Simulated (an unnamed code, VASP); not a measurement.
# GaN in two plane-wave programs, part 3 of 3

One calculation is typed for both programs; each brings its own data sets. How far apart do they land? The cell is taken from a series of runs on this material, whose earlier steps may have relaxed, scaled, displaced or heated it; both programs get it as it stands.

VASP 6.6.1 and the unnamed code.

So far: Starting point; the unnamed code: zone-centre phonons, PBE, pair 1; VASP: zone-centre phonons, PBE, pair 1; Comparison.

## 5. VASP: zone-centre phonons, PBE, pair 2

Level of this step: PBE; plane waves and PAW (Ga_d, N) (VASP).

Second derivatives magnify differences that forces hide, and they need a tight electronic threshold.

Input file INCAR:

```
SYSTEM = GaN
PREC = Accurate
ENCUT = 600
EDIFF = 1E-08
NELM = 120
ISMEAR = 0
SIGMA = 0.01
LREAL = .FALSE.
ALGO = Normal
GGA = PE
NBANDS = 15
LORBIT = 11
LWAVE = .FALSE.
LCHARG = .FALSE.
ISIF = 2
LDIPOL = .TRUE.
IDIPOL = 3
DIPOL = 0.5 0.5 0.42
LVHAR = .TRUE.
IBRION = 8
LASPH = .TRUE.
GGA_COMPAT = .FALSE.
EFERMI = MIDGAP
NELMDL = -8
KPAR = 2
```

Input file POSCAR:

```
GaN
1.0
    3.2121250345      0.0000000000      0.0000000000
   -1.6060625173      2.7817818800      0.0000000000
    0.0000000000      0.0000000000     23.8000000000
Ga N
1 1
Direct
    0.3333333333      0.6666666667      0.4201680672
    0.6666666667      0.3333333333      0.4201680672
```

Input file KPOINTS:

```
Automatic mesh
0
Gamma
9 9 1
0 0 0
```

PAW data sets: Ga_d and N (PBE family, release 64).

Started as:

```bash
> mpirun -np 2 vasp_std
```

Numbers of over 12 decimals in the logs are rounded to 6 here.

The log of the run:

```text
[... set-up lines as in an earlier step ...]
 entering main loop
       N       E                     dE             d eps       ncg     rms          rms(c)
DAV:   1     0.123741958007E+03    0.12374E+03   -0.80969E+03   368   0.107E+03
DAV:   2     0.794326285987E+01   -0.11580E+03   -0.10633E+03   461   0.221E+02
DAV:   3    -0.134151556747E+02   -0.21358E+02   -0.21113E+02   471   0.914E+01
DAV:   4    -0.143570706336E+02   -0.94191E+00   -0.93969E+00   451   0.236E+01
[...]
DAV:  30    -0.114560200244E+02   -0.54753E-07   -0.27667E-09   320   0.649E-04    0.333E-04
DAV:  31    -0.114560200399E+02   -0.15425E-07   -0.10450E-09   341   0.521E-04    0.202E-04
DAV:  32    -0.114560200442E+02   -0.43433E-08   -0.34907E-09   313   0.100E-03
   1 F= -.11456020E+02 E0= -.11456020E+02  d E =0.000000E+00
 Linear response reoptimize wavefunctions to high precision
DAV:   1    -0.114560200475E+02   -0.33074E-08   -0.11103E-09   350   0.305E-04
DAV:   2    -0.114560200475E+02    0.12733E-10   -0.18607E-10   320   0.123E-04
 Linear response DOF=           4
 Linear response progress:
[...]
RMM:  12    -0.233086964230E+00   -0.84691E-07    0.23335E-09  2505   0.467E-05    0.159E-06
RMM:  13    -0.233086940438E+00    0.23792E-07   -0.32627E-09  2616   0.358E-05    0.413E-07
RMM:  14    -0.233086943097E+00   -0.26594E-08    0.29360E-09  2552   0.325E-05    0.286E-07
 first order change of Fermi-energy   0.26373E-03
 force on displaced ion       2 direction 1 : -20.686   0.003   0.000
 Linear response progress:
  Degree of freedom:   4/  4
       N       E                     dE             d eps       ncg     rms          rms(c)
RMM:   1    -0.251154237870E+00   -0.25115E+00    0.93114E-02   769   0.271E+00
RMM:   2    -0.250663569918E+00    0.49067E-03   -0.78911E-03   668   0.722E-01    0.109E-01
RMM:   3    -0.251735546623E+00   -0.10720E-02   -0.61276E-04   650   0.178E-01    0.538E-02
RMM:   4    -0.252914572716E+00   -0.11790E-02   -0.20468E-04   645   0.898E-02    0.127E-02
[...]
RMM:  19    -0.253228182865E+00   -0.84294E-07    0.33379E-08   769   0.244E-05    0.527E-07
RMM:  20    -0.253228199628E+00   -0.16763E-07    0.58115E-08   735   0.214E-05    0.276E-07
RMM:  21    -0.253228204395E+00   -0.47664E-08    0.21553E-08   718   0.205E-05    0.181E-07
 first order change of Fermi-energy   0.86290E-01
 force on displaced ion       2 direction 3 :   0.000  -0.000  -5.620
 Linear response finished
```

OUTCAR, selected parts (step 5):

```text
  Total       -0.0764744     -0.0764744     -0.0338396      0.0000000      0.0000000      0.0000000
  in kB       -0.5761484     -0.5761484     -0.2549431      0.0000000      0.0000000      0.0000000
  external PRESSURE =      -0.4690800 kB  Pullay stress =       0.0000000 kB

 POSITION                                       TOTAL-FORCE (eV/Angst)
 -----------------------------------------------------------------------------------
     -0.00000      1.85452     10.00000         0.000000     -0.000000      0.000000
      1.60606      0.92726     10.00000        -0.000000      0.000000     -0.000000
 -----------------------------------------------------------------------------------
    total drift:                                0.000000     -0.000000     -0.000118

[... 2 further parts left out ...]
```

## 6. The unnamed code: zone-centre phonons, PBE, pair 2

The same cell, functional and mesh now go to the unnamed code, which takes its cutoff from its data sets.

The cell is taken from a series of runs on this material, whose earlier steps may have relaxed, scaled, displaced or heated it; both programs get it as it stands.

Input file input.yaml:

```yaml
crystal:
  lattice:
    - [3.2121250345, 0.0, 0.0]
    - [-1.6060625173, 2.78178188, 0.0]
    - [0.0, 0.0, 23.8]
  atoms:
    - { symbol: Ga, position: [0.3333333333, 0.6666666667, 0.4201680672] }
    - { symbol: "N", position: [0.6666666667, 0.3333333333, 0.4201680672] }
  periodic: [true, true, false]
kpoints:
  mp_grid: { grid: [9, 9, 1] }
hamiltonian:
  xc: pbe
  pseudopotentials: { kind: paw, paw: { folder: soft_1 } }
scf:
  occupations: { method: fixed }
output:
  eigenvalues: true
phonons:
  method: dfpt
```

Started as:

```bash
> dft run input.yaml --threads 4 --pin off --max-ram 16384MiB --backend cpu --events-out ev --progress --plain --runs-dir out
```

The log of the run:

```text
[...]
Crystal: 2 atoms, lattice volume = 212.663 Å³
Basis set: ecut = 420 eV, 4207 PW (Γ), exchange–correlation on 48×48×320 points (8 copies of the dense FFT grid, shifted against one another)
Bands: 13, of which v1, the nominal top of the filled ones, is band 9 counted from 1 (8 counted from 0)
Symmetry: 12 space group operations
[...]
k-point 24: bands = [... 5 lower, -16.7981, -10.2607, -8.1963, -5.9953, -0.0372, 0.6026, 2.7159, 2.8695]
  ° read free of the cell's end (the report's vacuum.weakly_bound_levels)
[...]
ASR residual: 4.866e-4 → 0.000e0 eV/Å²; symmetrization residual: 4.208e-6 eV/Å²
[...]
ASR residual per site (eV/Å²): 4.87e-4 1.16e-4
  Γ frequencies (cm⁻¹): 0.00 0.00 0.00 284.11 701.68 701.68
[...]
[key lines of the parts left out:]
SCF converged after 11 iterations
Free energy (F): -4167.211814 eV
Fermi energy:    -5.293979 eV
```

The job ended after 5.6 s (4 threads of AMD EPYC 9R45 (Zen 5), shared host; peak memory 0.73 GiB).

## 7. Side by side

The two programs side by side:

```tsv
quantity	unnamed code	VASP	difference
frequency 1 of the sorted lists (cm⁻¹)	0.0	-98.6	+98.6
```

That frequency is where the two lists differ most. Here are all the zone-centre modes by rising frequency (cm⁻¹; imaginary ones negative). Three are rigid translations and should lie at zero:

```tsv
program	modes
unnamed code	0.0, 0.0, 0.0, 284.1, 701.7, 701.7
VASP	-98.6, -0.2, -0.2, 333.6, 694.7, 694.7
```

Not compared: the zone-centre modes one by one (VASP has an acoustic mode far from zero). Where the cell holds vacuum, a pressure given here is an average over it and none of the material.

## 8. The unnamed code: zone-centre phonons, PBE, pair 3

Second derivatives magnify differences that forces hide, and they need a tight electronic threshold.

The cell is taken from a series of runs on this material, whose earlier steps may have relaxed, scaled, displaced or heated it; both programs get it as it stands.

input.yaml, the sections that differ from step 6:

```yaml
crystal:
  lattice:
    - [3.1800037842, 0.0, 0.0]
    - [-1.5900018921, 2.78178188, 0.0]
    - [0.0, 0.0, 23.8]
  atoms:
    - { symbol: Ga, position: [0.3340327848, 0.6680655696, 0.4201680672] }
    - { symbol: "N", position: [0.6659672152, 0.3319344304, 0.4201680672] }
  periodic: [true, true, false]
# kpoints, hamiltonian, scf, output, phonons: as in step 6
```

The log of the run:

```text
[...]
Crystal: 2 atoms, lattice volume = 210.537 Å³
Basis set: ecut = 420 eV, 4151 PW (Γ), exchange–correlation on 48×48×320 points (8 copies of the dense FFT grid, shifted against one another)
Bands: 13, of which v1, the nominal top of the filled ones, is band 9 counted from 1 (8 counted from 0)
Symmetry: 4 space group operations
[...]
k-point 2: bands = [... 5 lower, -17.4507, -8.3823, -7.1600, -6.3158, -1.2945, 0.0080 (0.0077°), 0.9663, 1.3455]
  k-point 24: bands = [... 5 lower, -16.7457, -10.2472, -8.2259, -5.9921, 0.0280, 0.6818, 2.7879, 2.9297]
  ° read free of the cell's end (the report's vacuum.weakly_bound_levels)
[...]
ASR residual: 9.503e-5 → 0.000e0 eV/Å²; symmetrization residual: 3.115e-6 eV/Å²
[...]
ASR residual per site (eV/Å²): 8.36e-5 9.50e-5
  Γ frequencies (cm⁻¹): 0.00 0.00 0.00 280.25 717.85 720.08
[...]
[key lines of the parts left out:]
SCF converged after 11 iterations
Free energy (F): -4167.207945 eV
Fermi energy:    -5.288232 eV
```

Elapsed: 6.3 s, on 4 threads of AMD EPYC 9R45 (Zen 5), shared host; peak memory 0.74 GiB.

## 9. VASP: zone-centre phonons, PBE, pair 3

The same cell, functional and mesh now go to VASP, with its own data sets.

INCAR is that of step 5.

Input file POSCAR:

```
GaN
1.0
    3.1800037842      0.0000000000      0.0000000000
   -1.5900018921      2.7817818800      0.0000000000
    0.0000000000      0.0000000000     23.8000000000
Ga N
1 1
Direct
    0.3340327848      0.6680655696      0.4201680672
    0.6659672152      0.3319344304      0.4201680672
```

KPOINTS is that of step 5.

Started as:

```bash
> mpirun -np 2 vasp_std
```

The log of the run:

```text
[... set-up lines as in an earlier step ...]
 entering main loop
       N       E                     dE             d eps       ncg     rms          rms(c)
DAV:   1     0.120393126462E+03    0.12039E+03   -0.81562E+03   766   0.107E+03
DAV:   2     0.773694870419E+01   -0.11266E+03   -0.10197E+03   984   0.222E+02
DAV:   3    -0.133058197754E+02   -0.21043E+02   -0.20777E+02   865   0.923E+01
DAV:   4    -0.143881950247E+02   -0.10824E+01   -0.10808E+01   999   0.273E+01
[...]
DAV:  40    -0.114526370048E+02   -0.97193E-07   -0.27205E-08   862   0.195E-03    0.125E-04
DAV:  41    -0.114526370241E+02   -0.19313E-07   -0.29284E-09   732   0.473E-04    0.223E-04
DAV:  42    -0.114526370268E+02   -0.26967E-08   -0.54310E-10   634   0.220E-04
   1 F= -.11452637E+02 E0= -.11452637E+02  d E =0.000000E+00
 Linear response reoptimize wavefunctions to high precision
DAV:   1    -0.114526370272E+02   -0.39608E-09   -0.13501E-10   669   0.115E-04
DAV:   2    -0.114526370272E+02   -0.10914E-10   -0.13887E-11   683   0.607E-05
 Linear response DOF=           6
 Linear response progress:
[...]
RMM:  13    -0.233505256083E+00    0.47941E-07   -0.18284E-08  1569   0.136E-04    0.162E-06
RMM:  14    -0.233505286842E+00   -0.30759E-07   -0.17730E-08  1586   0.129E-04    0.176E-06
RMM:  15    -0.233505277854E+00    0.89886E-08   -0.11605E-08  1529   0.129E-04    0.105E-06
 first order change of Fermi-energy  -0.88750E-02
 force on displaced ion       2 direction 2 :  -0.000 -21.771   0.000
 Linear response progress:
  Degree of freedom:   6/  6
       N       E                     dE             d eps       ncg     rms          rms(c)
RMM:   1    -0.251202457767E+00   -0.25120E+00    0.96828E-02  1629   0.272E+00
RMM:   2    -0.251064121704E+00    0.13834E-03   -0.68275E-03  1393   0.704E-01    0.111E-01
RMM:   3    -0.252124992898E+00   -0.10609E-02   -0.67636E-04  1369   0.181E-01    0.540E-02
RMM:   4    -0.253293481555E+00   -0.11685E-02   -0.19058E-04  1353   0.895E-02    0.121E-02
[...]
RMM:  21    -0.253627681173E+00   -0.56087E-08    0.57382E-07  1467   0.145E-04    0.300E-07
RMM:  22    -0.253627681153E+00    0.19859E-10    0.47111E-07  1385   0.144E-04    0.341E-07
RMM:  23    -0.253627682319E+00   -0.11664E-08    0.53161E-07  1403   0.144E-04    0.350E-07
 first order change of Fermi-energy   0.87117E-01
 force on displaced ion       2 direction 3 :  -0.000  -0.002  -5.550
 Linear response finished
```

OUTCAR, selected parts (step 9):

```text
  Total        0.6826393      0.2604390     -0.0341481      0.0000000      0.0000000      0.0000000
  in kB        5.1948644      1.9819331     -0.2598662      0.0000000      0.0000000      0.0000000
  external PRESSURE =       2.3056438 kB  Pullay stress =       0.0000000 kB

 POSITION                                       TOTAL-FORCE (eV/Angst)
 -----------------------------------------------------------------------------------
      0.00000      1.85841     10.00000        -0.000000     -0.001404      0.000000
      1.59000      0.92337     10.00000         0.000000      0.001404      0.000000
 -----------------------------------------------------------------------------------
    total drift:                               -0.000002     -0.000003     -0.000125

[... 1 part as in an earlier step ...]

[... 1 further part left out ...]
```

## 10. Side by side

Both answers:

```tsv
quantity	unnamed code	VASP	difference
frequency 1 of the sorted lists (cm⁻¹)	0.0	-100.3	+100.3
```

That frequency is where the two lists differ most. Here are all the zone-centre modes by rising frequency (cm⁻¹; imaginary ones negative). Three are rigid translations and should lie at zero:

```tsv
program	modes
unnamed code	0.0, 0.0, 0.0, 280.2, 717.9, 720.1
VASP	-100.3, -0.2, -0.1, 331.3, 710.4, 712.7
```

Not compared: the zone-centre modes one by one (VASP has an acoustic mode far from zero). Where the cell holds vacuum, a pressure given here is an average over it and none of the material.

## 11. Outcome

```yaml
difference_in_frequency_1_of_the_sorted_lists_zone_centre_phonons_pbe_pair_1: 102 cm⁻¹
difference_in_frequency_1_of_the_sorted_lists_zone_centre_phonons_pbe_pair_2: 99 cm⁻¹
difference_in_frequency_1_of_the_sorted_lists_zone_centre_phonons_pbe_pair_3: 100 cm⁻¹
```

What this shows: The difference in frequency 1 of the sorted lists is 102 cm⁻¹ (zone-centre phonons, PBE, pair 1). What causes the difference of the zone-centre phonons, PBE, pair 1 pair stays open here. What causes the difference of the zone-centre phonons, PBE, pair 2 pair stays open here. What causes the difference of the zone-centre phonons, PBE, pair 3 pair stays open here. 5 further pairs of this series are not shown here. How closely two codes agree says nothing of how well the functional describes the real material.

## A fault in the set-up: the dipole correction in a response run

Step 3, named below, is in an earlier part.

The input of VASP's phonon run in step 3 combines linear response (IBRION = 8) with the dipole correction (LDIPOL). VASP doesn't warn of that, but in this version the combination can spoil the modes that move atoms along the normal. The modes show it: a free slab can be moved in any direction at no cost, so three of them must be zero, yet only two lie within 10 cm⁻¹ of zero.

The rerun leaves the dipole correction out. Changes to INCAR:

```diff
-LDIPOL = .TRUE.
-IDIPOL = 3
-DIPOL = 0.5 0.5 0.42
-LVHAR = .TRUE.
-KPAR = 2
+KPAR = 4
```

KPAR shares the k points among the ranks. The runs side by side:

| run | LDIPOL |
| --- | --- |
| first run | on |
| rerun | off |
| finite displacements | on |

The modes in cm⁻¹, with imaginary ones negative and each column sorted, so that a row need not be the same vibration throughout:

| no. | first run | rerun | finite displacements |
| --- | --- | --- | --- |
| 1 | -101.9 | -0.2 | -0.1 |
| 2 | -0.2 | -0.1 | -0.1 |
| 3 | -0.1 | -0.1 | -0.1 |
| 4 | 328.4 | 275.1 | 278.6 |
| 5 | 725.5 | 725.5 | 725.6 |
| 6 | 731.2 | 731.2 | 731.4 |

Finite displacements (IBRION = 6) are an independent check, and do work with the dipole correction. Row by row, the rerun and that check differ by at most 3.6 cm⁻¹. Differences are taken before rounding. The first run was on 2 MPI ranks of Intel Xeon Platinum 8259CL at 2.50GHz (Skylake/Cascade Lake), shared host. The new runs used another build of VASP 6.6.1, on 4 MPI ranks of AMD EPYC (Zen 3) in a virtual machine, shared host.

Other runs of this study shared this setting, and were rerun too (modes are numbered from the lowest):

| run | quantity | first | rerun |
| --- | --- | --- | --- |
| PBE phonon run, first cell vector 3.212 Å (step 5) | mode 1 (cm⁻¹) | -98.6 | -0.3 |
|  | mode 4 (cm⁻¹) | 333.6 | 283.2 |
| PBE phonon run, first cell vector 3.180 Å (step 9) | mode 1 (cm⁻¹) | -100.3 | -0.2 |
|  | mode 4 (cm⁻¹) | 331.3 | 279.3 |

Row by row, the first run and the rerun differ most at no. 1 (-101.9 against -0.2 cm⁻¹) and no. 4 (328.4 against 275.1 cm⁻¹). These values supersede the first ones. Other numbers and conclusions above still rest on the first settings, and may be off too.

[Lines on the potential files, build, host, timing and source positions are cut from VASP's logs without a mark.]

[Logs are printed without paths, hosts, clocks, repeated set-up lines and the standing remarks that a program may print on its own settings, such as how far it seeks lower states.]

[Hosts, paths, dates, database ids (printed as entryN), source tags and the programs' standing remarks are cut or masked in the printed files.]

[VASP runs that did not converge can be left out without a line of their own.]
